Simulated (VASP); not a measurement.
# SBr: vacancies and antisites compared, part 16 of 23

Wanted: a map of the native defects of SBr, all in one supercell and at one level. The start is a cell from a database of measured crystal structures.

VASP 6.6.1, plane waves and PAW; the level of theory is named at each step.

So far. Step 12 (Going on with the relaxation, 31 atoms, charge -2 …): Levels at the Fermi energy are partly filled: the carrier is shared among close levels or spread over a band.

### Step 20. This defect's formation energies, 31 atoms, defect vacancy, element S

This step: point defect, PBEsol; plane waves and PAW (VASP 6.6.1).

Derived from the runs above.

Numbers from this step:

```
formation energy of the neutral defect : 0.5732 eV
```

The formation energy is the energy of the relaxed defect cell less that of the perfect cell, with each removed atom booked to its reference and each added atom taken from it. For charge q, q times the Fermi level (the perfect cell's valence-band top plus E_F) and an image-charge term are added.

References, in eV an atom: Br -1.616 (Br2 molecule) and S -4.351 (S8 molecule). They were run at the supercell's cutoff and functional, without U, and count both elements from their own phases.

Atoms lie up to 0.67 Å apart between the charge states, so they relaxed to different structures, or to copies of one under the host's symmetry, and each may be only a local minimum.

By charge state:

| charge | formation energy, Fermi level at the valence-band top (eV) | of which image charge (eV) | shift of the far core potentials (eV) | moment (μB) | largest move from the displaced start (Å) |
| --- | --- | --- | --- | --- | --- |
| 0 | 0.573 | 0.000 | -0.247 | no spin | 1.12 |
| +1 | 0.763 | 0.178 | -0.232 | 0.92 | 0.96 |
| +2 | 1.313 | 0.710 | -0.231 | no spin | 0.97 |

The image-charge term is the point-charge Madelung energy over a dielectric constant of 7.57 (electrons and ions), scaled by 1 − (1 − 1/ε)/3. The potential shift aligns the single-particle levels and is not added to the energies; levels within 0.4 eV of an edge, or in cells whose shift exceeds 0.2 eV, are left out, since at this cell size they may be band states; some may be the defect's own. The shift reaches 0.25 eV here; since it is left out, levels between charges can be wrong by as much, and with them the order of the charges.

Levels between neighbouring charges run, above the valence-band top: (+1/0) at -0.19 eV and (+2/+1) at -0.55 eV. The gap of the perfect cell on its mesh is 1.90 eV; a level outside it means that one of its two charges is never the lower one for a Fermi level in the gap.

### Step 21. The defect cell, 32 atoms, defect Br on the S site

This step: PBEsol, spin-polarised, with small moments to start from; plane waves and PAW (Br, S) (VASP 6.6.1).

System of this step: S15Br17. The cell holds 32 atoms: 17 Br and 15 S. Cell: a = 13.795 Å, b = 8.226 Å, c = 8.226 Å, α = 105.8°, β = 90.0°, γ = 90.0°. It derives from SBr. Nearest the centre at fractional (0.546, 0.347, 0.458): Br17 at 0.07 Å, S21 at 1.91 Å, Br1 at 2.28 Å, S23 at 3.33 Å, S22 at 3.33 Å, Br5 at 3.49 Å, Br2 at 3.50 Å, Br6 at 3.76 Å.

File INCAR:

```
SYSTEM = S15Br17
PREC = Normal
ENCUT = 300
EDIFF = 1E-05
NELM = 120
ISMEAR = 0
SIGMA = 0.05
LREAL = Auto
ALGO = Fast
GGA = PS
ISPIN = 2
MAGMOM = 0.6 0 0 0 0 0 0 0 0 0 0 0 0 0 0 0 0.6 0 0 0 0.6 0 0.6 0 0 0 0 0 0 0 0 0
LORBIT = 11
LWAVE = True
LCHARG = .TRUE.
NCORE = 8
IBRION = 2
NSW = 50
ISIF = 2
EDIFFG = -0.03
POTIM = 0.4
MAXMIX = 40
ISYM = 0
```

File POSCAR:

```
S15Br17
1.0
   13.7953304268      0.0000000000      0.0000000000
    0.0000000000      6.5588455060      4.9647445428
    0.0000000000     -6.5588455060      4.9647445428
Br S
17 15
Direct
    0.6664305200      0.2191813800      0.2791171300
    0.6661571000      0.2175485900      0.7768801000
    0.6661571000      0.7175485900      0.2768801000
    0.6661571000      0.7175485900      0.7768801000
    0.3338429000      0.2768801000      0.2175485900
    0.3338429000      0.2768801000      0.7175485900
    0.3338429000      0.7768801000      0.2175485900
    0.3338429000      0.7768801000      0.7175485900
    0.8338429000      0.4675485900      0.0268801000
    0.8338429000      0.4675485900      0.5268801000
    0.8338429000      0.9675485900      0.0268801000
    0.8338429000      0.9675485900      0.5268801000
    0.1661571000      0.0268801000      0.4675485900
    0.1661571000      0.0268801000      0.9675485900
    0.1661571000      0.5268801000      0.4675485900
    0.1661571000      0.5268801000      0.9675485900
    0.5498974800      0.3511057600      0.4561250600
    0.5459795500      0.3470183800      0.9580529300
    0.5459795500      0.8470183800      0.4580529300
    0.5459795500      0.8470183800      0.9580529300
    0.4530713500      0.4606327600      0.3549488600
    0.4540204500      0.4580529300      0.8470183800
    0.4540204500      0.9580529300      0.3470183800
    0.4540204500      0.9580529300      0.8470183800
    0.9540204500      0.0970183800      0.2080529300
    0.9540204500      0.0970183800      0.7080529300
    0.9540204500      0.5970183800      0.2080529300
    0.9540204500      0.5970183800      0.7080529300
    0.0459795500      0.2080529300      0.0970183800
    0.0459795500      0.2080529300      0.5970183800
    0.0459795500      0.7080529300      0.0970183800
    0.0459795500      0.7080529300      0.5970183800
```

File KPOINTS:

```
Automatic mesh
0
Gamma
1 2 2
0 0 0
```

PAW data sets: Br and S (PBE family, release 64).

The run is started by

```sh
mpirun -np 8 vasp_std
```

Log:

```text
[... set-up lines as in an earlier step ...]
 entering main loop
       N       E                     dE             d eps       ncg     rms          rms(c)
DAV:   1     0.115791239043E+04    0.11579E+04   -0.65173E+04  2016   0.910E+02
DAV:   2     0.108989554225E+02   -0.11470E+04   -0.11128E+04  2568   0.216E+02
DAV:   3    -0.948313931313E+02   -0.10573E+03   -0.10375E+03  2272   0.742E+01
DAV:   4    -0.973572337648E+02   -0.25258E+01   -0.24950E+01  2424   0.125E+01
[...]
RMM:  15    -0.951015594252E+02   -0.12662E-03   -0.16877E-04  1872   0.274E-02    0.384E-02
RMM:  16    -0.951015959850E+02   -0.36560E-04   -0.74948E-05  1737   0.157E-02    0.175E-02
RMM:  17    -0.951016036546E+02   -0.76696E-05   -0.19844E-05  1247   0.840E-03
   1 F= -.95101604E+02 E0= -.95096325E+02  d E =-.951016E+02  mag=     0.9180
[... from here on, the cycles between the ionic steps are left out ...]
   2 F= -.96511419E+02 E0= -.96511419E+02  d E =-.140982E+01  mag=     1.0005
   4 F= -.96518751E+02 E0= -.96518750E+02  d E =-.141715E+01  mag=     1.0005
[...]
10 F= -.96857863E+02 E0= -.96857863E+02  d E =-.211961E-01  mag=     1.0034
  13 F= -.96893426E+02 E0= -.96893426E+02  d E =-.355632E-01  mag=     1.0011
  16 F= -.96920596E+02 E0= -.96920596E+02  d E =-.233803E-01  mag=     1.0019
  19 F= -.96929106E+02 E0= -.96929106E+02  d E =-.831474E-02  mag=     1.0012
  22 F= -.96935759E+02 E0= -.96935759E+02  d E =-.653384E-02  mag=     0.9996
  25 F= -.96942326E+02 E0= -.96942326E+02  d E =-.620701E-02  mag=     0.9996
  28 F= -.96943639E+02 E0= -.96943639E+02  d E =-.127756E-02  mag=     0.9999
  31 F= -.96951069E+02 E0= -.96951069E+02  d E =-.527034E-02  mag=     1.0005
  34 F= -.96954880E+02 E0= -.96954880E+02  d E =-.381065E-02  mag=     0.9998
  37 F= -.96954848E+02 E0= -.96954848E+02  d E =-.377823E-02  mag=     1.0001
  40 F= -.96957100E+02 E0= -.96957100E+02  d E =-.744638E-03  mag=     1.0011
  43 F= -.96959459E+02 E0= -.96959459E+02  d E =-.151994E-02  mag=     1.0000
  46 F= -.96960461E+02 E0= -.96960461E+02  d E =-.100192E-02  mag=     1.0000
  47 F= -.96961443E+02 E0= -.96961443E+02  d E =-.982855E-03  mag=     1.0002
 trial-energy change:   -0.000983  1 .order   -0.001084   -0.001561   -0.000608
 step:   2.3766(harm=  2.3766)  dis= 0.00669  next Energy=   -96.961739 (dE=-0.128E-02)
 reached required accuracy - stopping structural energy minimisation
 writing wavefunctions
```

Wall time 4.9 min (8 MPI ranks of Intel Xeon 6975P-C (Granite Rapids), shared host); peak memory 1.3 GiB.

OUTCAR, selected parts (step 21):

```text
  Total        0.7281425     -0.6020752     -0.6430960     -0.0874933     -0.1232625     -1.4021265
  in kB        1.2984959     -1.0736801     -1.1468325     -0.1560267     -0.2198140     -2.5004108
  external PRESSURE =      -0.3073389 kB  Pullay stress =       0.0000000 kB

 POSITION                                       TOTAL-FORCE (eV/Angst)
 -----------------------------------------------------------------------------------
      9.57589     -0.46138      2.34067         0.002002     -0.015351     -0.012572
      9.14417     -3.59053      4.94971        -0.010684     -0.006865      0.000643
      9.19078      2.83661      4.84398         0.010821     -0.002592      0.003792
      9.22833     -0.39931      7.46490         0.003720     -0.003028      0.001194
      4.52872      0.49750      2.49778         0.004105      0.012822      0.004211
      4.60055     -2.96182      5.00861         0.002590      0.015007     -0.003258
      4.57496      3.71033      4.87678         0.004667     -0.001518     -0.004841
      4.64947      0.38463      7.47596        -0.010790      0.003439      0.000743
     11.50295      2.90080      2.46654        -0.003617     -0.012973      0.000163
     11.51294     -0.44234      4.73547        -0.004129      0.002343      0.005866
     11.63658      6.14449      4.78139         0.008688      0.007726      0.006530
     11.52353      2.85813      7.42993         0.000825      0.003070      0.007578
      2.29319     -2.87585      2.48716         0.002304     -0.000687      0.009808
      2.39717     -6.17660      5.00579        -0.002661      0.002078     -0.013904
[...]
-----------------------------------------------------------------------------------
    total drift:                                0.015873     -0.020107     -0.014530

  FREE ENERGIE OF THE ION-ELECTRON SYSTEM (eV)
  ---------------------------------------------------
  free  energy   TOTEN  =       -96.9614434003 eV

  energy  without entropy=      -96.9614433899  energy(sigma->0) =      -96.96144340

 magnetization (x)
# of ion       s       p       d       tot
------------------------------------------
    1        0.010   0.323   0.001   0.334
    2        0.000   0.009   0.000   0.010
    3        0.000   0.001  -0.000   0.001
    4        0.000   0.002   0.000   0.002
    5        0.000   0.017   0.001   0.018
    6        0.000   0.001   0.000   0.001
    7        0.000   0.002   0.000   0.002
    8        0.000   0.003   0.000   0.003
    9        0.000   0.001   0.000   0.001
   10       -0.000   0.005  -0.000   0.004
   11        0.003   0.059   0.001   0.063
   12        0.000   0.003  -0.000   0.003
   13        0.000   0.001   0.000   0.001
[...]
--------------------------------------------------
tot          0.030   0.707   0.004   0.740

[... 2 parts as in an earlier step ...]

[... 2 further parts left out ...]
[key lines of the parts left out:]
E-fermi :   1.7677
```

Spin moment in the PAW sphere by element, in μB:

| element | atoms | mean | spread (r.m.s.) | least | largest |
| --- | --- | --- | --- | --- | --- |
| Br | 17 | 0.037 | 0.087 | -0.001 | 0.334 |
| S | 15 | 0.007 | 0.024 | -0.001 | 0.096 |

The atoms nearest the centre:

| atom | distance (Å) | spin moment in the PAW sphere (μB) |
| --- | --- | --- |
| Br17 | 0.22 | 0.188 |
| S21 | 2.36 | 0.096 |
| Br1 | 2.64 | 0.334 |
| S23 | 3.41 | 0.000 |
| Br2 | 3.42 | 0.010 |
| S22 | 3.51 | 0.010 |
| Br5 | 3.57 | 0.018 |
| Br6 | 3.82 | 0.001 |
| Br4 | 3.87 | 0.002 |
| S19 | 3.96 | 0.000 |
| S18 | 4.02 | 0.002 |
| Br3 | 4.02 | 0.001 |
| Br10 | 4.06 | 0.004 |
| Br8 | 4.65 | 0.003 |

The run ended after 47 ionic steps, 1.860 eV below its first step, once the forces on the free atoms met EDIFFG = -0.03.

The 1 first neighbours (S) lie 1.93 Å from the site in the perfect crystal and 2.19 Å on average from the atom on it after the relaxation (+13.2 %).

### Step 22. Partial density of one level, spin collinear, charge 0

A level inside the host's gap should belong to the defect; its partial density shows whether it is localised there.

File INCAR:

```
SYSTEM = S15Br17
PREC = Normal
ENCUT = 300
EDIFF = 1E-05
NELM = 120
ISMEAR = 0
SIGMA = 0.05
LREAL = Auto
ALGO = Fast
GGA = PS
ISPIN = 2
MAGMOM = 0.6 0 0 0 0 0 0 0 0 0 0 0 0 0 0 0 0.6 0 0 0 0.6 0 0.6 0 0 0 0 0 0 0 0 0
LWAVE = .FALSE.
LCHARG = .FALSE.
ISYM = 0
ISTART = 1
LPARD = .TRUE.
IBAND = 105
KPUSE = 1
LSEPB = .FALSE.
LSEPK = .FALSE.
NBANDS = 126
```

File POSCAR:

```
S15Br17
1.0
   13.7953304268      0.0000000000      0.0000000000
    0.0000000000      6.5588455060      4.9647445428
    0.0000000000     -6.5588455060      4.9647445428
Br S
17 15
Direct
    0.6941401434      0.2005571720      0.2709013238
    0.6628454694      0.2247691539      0.7722028624
    0.6662243398      0.7040808776      0.2715943940
    0.6689457780      0.7213505160      0.7822316319
    0.3282788928      0.2894770957      0.2136253479
    0.3334862727      0.2786289483      0.7302060355
    0.3316307116      0.7739903545      0.2082913181
    0.3370324486      0.7822261833      0.7235834900
    0.8338289852      0.4695413641      0.0272688556
    0.8345535744      0.4431889257      0.5106311588
    0.8435158664      0.9499467217      0.0131213699
    0.8353210168      0.9661526130      0.5303851052
    0.1662295676      0.0312478388      0.4697167182
    0.1737666459      0.0332736546      0.9749944567
    0.1646333439      0.5350497405      0.4751044006
    0.1660452300      0.5295152512      0.9656938117
    0.5368691111      0.3703355034      0.4643757652
    0.5467503689      0.3427786054      0.9679908122
    0.5448948738      0.8258377274      0.4504890262
    0.5494640830      0.8519155494      0.9645163996
    0.4295745360      0.4928722785      0.3417345955
    0.4518287200      0.4597663089      0.8694137507
    0.4543965345      0.9469113541      0.3458913211
    0.4575053331      0.9632516908      0.8539437823
    0.9565681918      0.0921120878      0.2016971062
    0.9545890929      0.0998293007      0.7102085104
    0.9547645753      0.5966176031      0.2084579532
    0.9476219859      0.5902722965      0.7003603865
    0.0480789534      0.2085787510      0.0956997925
    0.0449292472      0.2117251457      0.5972338455
    0.0460899036      0.7100158642      0.0987489526
    0.0388384531      0.7084835221      0.5939253602
```

KPOINTS is that of step 21.

The run starts from files that an earlier step left in the folder.

The run is started by

```sh
mpirun -np 8 vasp_std
```

Log:

```text
[banner, memory and clock lines left out]
running    8 mpi-ranks, on    1 nodes
 distrk:  each k-point on    8 cores,    1 groups
 distr:  one band on    1 cores,    8 groups

 POSCAR found type information on POSCAR BrS
 POSCAR found :  2 types and      32 ions
|                                                                             |
|           W    W    AA    RRRRR   N    N  II  N    N   GGGG   !!!           |
|           W    W   A  A   R    R  NN   N  II  NN   N  G    G  !!!           |
|           W    W  A    A  R    R  N N  N  II  N N  N  G       !!!           |
|           W WW W  AAAAAA  RRRRR   N  N N  II  N  N N  G  GGG   !            |
|           WW  WW  A    A  R   R   N   NN  II  N   NN  G    G                |
|           W    W  A    A  R    R  N    N  II  N    N   GGGG   !!!           |
|                                                                             |
|     For optimal performance we recommend to set                             |
|       NCORE = 2 up to number-of-cores-per-socket                            |
|     NCORE specifies how many cores store one orbital (NPAR=cpu/NCORE).      |
|     This setting can greatly improve the performance of VASP for DFT.       |
|     The default, NCORE=1 might be grossly inefficient on modern             |
|     multi-core architectures or massively parallel machines. Do your [...]  |
|     Unfortunately you need to use the default for GW and RPA                |
|     calculations (for HF NCORE is supported but not extensively tested      |
|     yet).                                                                   |
|                                                                             |

|                                                                             |
|               ----> ADVICE to this user running VASP <----                  |
|                                                                             |
|     You enforced a specific xc type in the INCAR file but a different       |
|     [... a line on the potential file left out ...]
|     I HOPE YOU KNOW WHAT YOU ARE DOING!                                     |
|                                                                             |

 LDA part: xc-table for (Slater+PW92), standard interpolation
|                                                                             |
|           W    W    AA    RRRRR   N    N  II  N    N   GGGG   !!!           |
|           W    W   A  A   R    R  NN   N  II  NN   N  G    G  !!!           |
|           W    W  A    A  R    R  N N  N  II  N N  N  G       !!!           |
|           W WW W  AAAAAA  RRRRR   N  N N  II  N  N N  G  GGG   !            |
|           WW  WW  A    A  R   R   N   NN  II  N   NN  G    G                |
|           W    W  A    A  R    R  N    N  II  N    N   GGGG   !!!           |
|                                                                             |
|     The number of bands has been changed from the values supplied in [...]  |
|     The orbitals not found in the WAVECAR file will be initialized with     |
|     random numbers, which is usually adequate. For correlated               |
|     calculations, however, you should redo the groundstate calculation.     |
|     I found NBANDS = 126. Now, NBANDS = 128.                                |
|                                                                             |

 found WAVECAR, reading the header
  number of bands has changed, file:   126 present:   128
  trying to continue reading WAVECAR, but it might fail
 POSCAR, INCAR and KPOINTS ok, starting setup
[... 20 lines left out ...]
So I hope you know, what you are doing.
k-point no.    1; bands inside the range    1
 105
Finished calculating partial charge density.
VASP will stop now.
```

Elapsed: 2.6 s, on 8 MPI ranks; 16 s of CPU time.

OUTCAR, selected parts (step 22):

```text
   k-points           NKPTS =      4   k-points in BZ     NKDIM =      4   number of bands    NBANDS=    128

   NELECT =     209.0000    total number of electrons

[... 4 parts as in an earlier step ...]

[... 2 further parts left out ...]
```

Partial charge density in the ab plane at fractional z = 0.458, through the centre, with atoms of Br and S within 0.45 Å of it. It is the smooth field of the valence electrons, not physical close to the nuclei.

Ten even steps from '0' (-2.29 × 1e-2 Å⁻³) to '9' (8.78 × 1e-2 Å⁻³), each cell a mean:
```
222222222222222222222222222222222222222
222222222222222222222222222222222222222
222222222222222222222222222222222222222
222222222222222222222222222222222222222
222222222222222222222222222222222222222
222222222222222222222222222222222222222
222222222222222222222222222222222222222
222222222222222222222222222222222222222
222222222222223442222222222222222222222
222222222222234553222222222222222222222
222222122222234653222222222222222222222
222222222222223432222232222222222222222
222222222222222222333465322222222222222
222222222222222222341297322222222222222
222222222222222222330197322222222322222
222222222222222222232475222222222222222
222222222222222222222342223222222222222
222222222222222222222222222222222222222
222222222222222222222222222222222222222
222222222222222222222222222222222222222
222222222222222222222222222222222222222
222222222222222222222222222222222222222
222222222222222222222222222222222222222
```
Columns run along a (13.8 Å), rows up along b (8.2 Å). Atoms in or near the plane, at fractional coordinates: Br at (0.83, 0.44), Br at (0.17, 0.03), Br at (0.16, 0.54), Br at (0.54, 0.37), S at (0.54, 0.83).

### Going back: a relaxation that ran out of steps

The relaxation behind the formation energy of the neutral defect ended at its limit of NSW = 50 steps, with a force of 0.084 eV/Å left where EDIFFG asks for 0.03. VASP then ends normally. The only sign is that its log lacks the line "reached required accuracy", and the last energy was used as if it were relaxed.

Below, "first run" is the relaxation of S15Br16 at PBEsol with no NELECT, whose input and log are not printed here. The rerun goes on from that run's CONTCAR, with more steps and a tighter EDIFF for cleaner forces, until it meets the threshold. Where a run used up its steps again, the next went on with the other optimiser (IBRION = 2 in place of 1, or the reverse). It then goes on with the threshold halved each time, to test it. Changes from the first run's INCAR to the last run's:

```diff
-EDIFF = 1E-05
+EDIFF = 1E-06
-NSW = 50
+NSW = 200
-EDIFFG = -0.03
+EDIFFG = -0.015
+NELMIN = 5
```

Started by `mpirun -np 8 vasp_std`, the last run ends with:

```text
RMM:   9    -0.957253868115E+02   -0.19119E-05   -0.14379E-05   910   0.789E-03    0.153E-02
RMM:  10    -0.957253857246E+02    0.10869E-05   -0.14221E-06   572   0.311E-03    0.102E-02
RMM:  11    -0.957253852479E+02    0.47675E-06   -0.12360E-06   570   0.218E-03
  39 F= -.95725385E+02 E0= -.95725385E+02  d E =-.769609E-03
 BRION: g(F)=  0.229E-04 g(S)=  0.000E+00 BRIONS problems: POTIM should be increased
 retain N=  1 mean eig=46.97
 eig:  46.972
 reached required accuracy - stopping structural energy minimisation
 writing wavefunctions
```

The runs side by side:

| run | EDIFFG | largest force on a free atom (eV/Å) | energy (eV) | formation energy of the neutral defect (eV) | wall time |
| --- | --- | --- | --- | --- | --- |
| first run | -0.03 | 0.084 | -95.631 | 0.573 | 2.2 min on 8 ranks |
| continued | -0.03 | 0.028 | -95.721 | 0.484 | 58 min on 8 ranks, 2 runs |
| continued, tighter | -0.015 | 0.015 | -95.725 | 0.479 | 6.5 min on 8 ranks |

The last two rows agree within 0.005 eV, so the tabulated values have converged to about that. The first run was on 8 MPI ranks of Intel Xeon 6975P-C (Granite Rapids), shared host. The later ones used another build of VASP 6.6.1, on AMD EPYC (Zen 3, Zen 4 and Zen 5) in virtual machines on shared hosts, so their times compare only roughly.

The following had the same fault, and got the rerun's setting too:

| run | quantity | first | rerun | wall time of the rerun |
| --- | --- | --- | --- | --- |
| charge +1 | energy (eV) | -96.518 | -96.722 | 86 min on 8 ranks, 3 runs |
| charge +2 | energy (eV) | -97.398 | -97.523 | 12 min on 8 ranks, 2 runs |

The formation energy of the neutral defect goes from 0.573 to 0.479 eV, and the new value replaces the first. Each charged cell's formation energy changes as its energy does, apart from any change in its charge correction, so the charge levels above shift by the differences. The atoms have moved on from the geometry described above, and other results on that geometry weren't redone in this section.

(Part 16 of 23 ends here.)

[Lines on the potential files, build, host, timing and source positions are cut from VASP's logs without a mark.]

[Logs are printed without paths, hosts, clocks, repeated set-up lines and the standing remarks that a program may print on its own settings, such as how far it seeks lower states.]

[Hosts, paths, dates, database ids (printed as entryN), source tags and the programs' standing remarks are cut or masked in the printed files.]

[In band tables of VASP the shares of atoms and orbitals are scaled to a sum of 1 inside the atoms' spheres.]

[Runs that stopped without an error message from VASP are left out.]
